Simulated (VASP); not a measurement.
Input of a VASP 6.6.1 run:

File INCAR:

```
ALGO = Normal
EDIFF = 1E-6
ENCUT = 520
GGA = PE
ISIF = 2
ISMEAR = -1
ISYM = 0
LASPH = True
LCHARG = True
LELF = True
LREAL = Auto
LVHAR = True
LWAVE = False
NBANDS = 116
NELM = 80
PREC = Accurate
SIGMA = 0.2258
```

Contents of KPOINTS:

```
Automatic mesh
0
Gamma
  1 1 1
  0.25 0.25 0.25
```

POSCAR

```
Fe5Co
1.0
    6.5850490000     -0.2081250000      0.1148480000
   -0.2081250000      6.4634040000     -0.0780520000
    0.1148480000     -0.0780520000      6.5184220000
Fe Co
20 4
Direct
    0.0662036432      0.1860726566      0.3157141386
    0.8223652056      0.8216393608      0.2083146191
    0.4790664966      0.2894802073      0.5033671769
    0.6929771775      0.9310295268      0.5055103327
    0.4481111729      0.4744386885      0.7978242612
    0.5179501141      0.8391035365     -0.0120459868
    0.2051872888      0.0054889111      0.0406452775
    0.3889114202      0.3121056189      0.1172874001
    0.7008569225      0.0970442602      0.1768873637
    0.8850958042      0.0234056873      0.8449347676
    0.4888475934      0.6343511784      0.3335537665
    0.3401776598     -0.0183877975      0.3227176872
    0.1962619011      0.6200255024      0.1829076031
    0.1341396754      0.5049322528      0.5221047822
    0.5343252552      0.1269578826      0.8342341336
    0.0827956798      0.6475141379      0.8316842413
    0.1601253957      0.1982337167      0.6697009578
    0.7096047556      0.6511070052      0.6444566671
    0.8483241267      0.4707348890      0.3684762156
    0.0965488668      0.3491395027     -0.0087451239
    0.3784750763      0.8343599318      0.6417285281
    0.8274063692      0.2916916720      0.6838155234
    0.0102966192      0.8562355245      0.4986179706
    0.7616893714      0.5653835690     -0.0196814785
```

Potentials or basis: VASP PAW PBE potentials, release 64 (Fe, Co).

The run is started by

```bash
$ cat potpaw_PBE.64/Fe/POTCAR potpaw_PBE.64/Co/POTCAR > POTCAR
$ mpirun -np 1 vasp_std > vasp.out
```

(1) Estimate the largest force.

(2) Estimate the pressure.

Answers

(1) 3.573 eV/Å.

(2) -6.0 GPa.

Caveat: the k points lie up to 0.97 Å⁻¹ apart, too coarse for converged energies, forces and pressures; the highest band isn't always empty, so the run may have too few bands; the atoms stand as in a frame of molecular dynamics; the run has no spin polarisation.

Time and hardware: the PBE single point behind this (24 atoms in its input) took 7 min of wall time on one MPI rank of Intel Xeon Platinum 8259CL (Skylake/Cascade Lake). The host was shared, so the time is rough.

Follow-up:

There is a warning in the output of the VASP run above:

```
Your highest band is occupied at some k-points! Unless you are
performing a calculation for an insulator or semiconductor, without
unoccupied bands, you have included TOO FEW BANDS!! Please increase
the parameter NBANDS in file INCAR to ensure that the highest band
is unoccupied at all k-points. It is always recommended to include
a few unoccupied bands to accelerate the convergence of
molecular-dynamics runs (even for insulators or semiconductors),
since the presence of unoccupied bands improves wavefunction
prediction and helps to suppress 'band-crossings'.
```

With 116 bands the highest one wasn't always empty. A run without an empty band can't tell whether further states should be occupied, and if they should, its results are off.

So the calculation was run again with this line in the INCAR, all else as before:

```
NBANDS = 163
```

The warning no longer appears.

|  | first run | second run |
| --- | --- | --- |
| energy per atom, σ → 0 (eV) | -7.4791 | -7.4723 |
| pressure (GPa) | -5.98 | -5.61 |
| largest force on an atom (eV/Å) | 3.573 | 3.586 |

With the change the energy per atom rises by 0.0068 eV and the pressure rises by 0.37 GPa. As far as this setting goes, the second run's values are the better ones. The other settings and the input cell are as before, and weren't tested.

Both runs used VASP 6.6.1, the later one in a build with local bug fixes that don't change this comparison. The second took 219 s on one core of an Intel Xeon Platinum 8375C, on a shared host.
